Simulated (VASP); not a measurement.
Runs of VASP 6.6.1 on Si3Te. The structure is that of space group Fm-3m (No. 225), or close to it. The cells are those of the table. 

| task | cell | k mesh | cutoff (eV) | gap on the mesh (eV) | pressure (GPa) | relaxed volume (Å³/atom) |
| --- | --- | --- | --- | --- | --- | --- |
| single point | a = 4.725 Å, angles 60.0°, 4 atoms | 12 × 12 × 12 | 520 | none | 0.0 | - |
| single point | a = 5.207 Å, angles 60.0°, 4 atoms | 4 × 4 × 4 | 520 | none | -11.8 | - |
| relaxation of cell and atoms | relaxed from a = 4.661 Å, angles 60.0°, 4 atoms | 12 × 12 × 12 | 600 | - | 0.0 | 18.65 |
| relaxation of cell and atoms | relaxed from a = 5.207 Å, angles 60.0°, 4 atoms | 4 × 4 × 4 | 600 | - | 0.2 | (a) |
| single point | a = 4.661 Å, angles 60.0°, 4 atoms | 4 × 4 × 4 | 520 | none | -0.1 | - |

Alike in all rows: level PBE; potentials or basis VASP PAW PBE potentials, release 64 (Si, Te); no spin polarisation; smearing gaussian 0.1 eV.

Problem. Estimate the missing entries.

Solution. (a) 17.86.

Caveats: some runs use coarse meshes; spin-orbit coupling is left out, which moves the levels of the heavy elements; the bands computed are all filled at some k points, so no gap is given (some runs); the volume moved by over 15 % at a fixed basis, so the end points are rough (some runs).

A k mesh can miss the band edges, and the runs leave out spin-orbit coupling on Te.

A gap of «none» marks levels without a gap at the run's occupations.

Wall times with 4 atoms in the input: PBE single point (3 runs), 8.7 to 30 s each; PBE cell relaxation (2 runs), 34 to 85 s each. They ran on one MPI rank of Intel Xeon 6975P-C (Granite Rapids). Launch command: `mpirun -np 1 vasp_std > vasp.out`. Each time covers all that its run computed. The hosts were shared with other jobs.

A second look at the settings:

There is a warning in the output of one of the VASP runs behind these results (Si3Te, PBE, 4×4×4 mesh):

```
Your highest band is occupied at some k-points! Unless you are
performing a calculation for an insulator or semiconductor, without
unoccupied bands, you have included TOO FEW BANDS!! Please increase
the parameter NBANDS in file INCAR to ensure that the highest band
is unoccupied at all k-points. It is always recommended to include
a few unoccupied bands to accelerate the convergence of
molecular-dynamics runs (even for insulators or semiconductors),
since the presence of unoccupied bands improves wavefunction
prediction and helps to suppress 'band-crossings'.
```

With 13 bands the highest one wasn't always empty. A run without an empty band can't tell whether further states should be occupied, and if they should, its results are off.

So the calculation was run again with this line in the INCAR, all else as before:

```
NBANDS = 19
```

The warning no longer appears.

|  | first run | second run |
| --- | --- | --- |
| relaxed volume per atom (Å³) | 17.86 | 17.86 |

Here the values hardly move, which could only be known by checking.

Both runs used VASP 6.6.1, the later one in a build with local bug fixes. The second took 40 s on one core of an Intel Xeon 6975P-C, on a shared host.
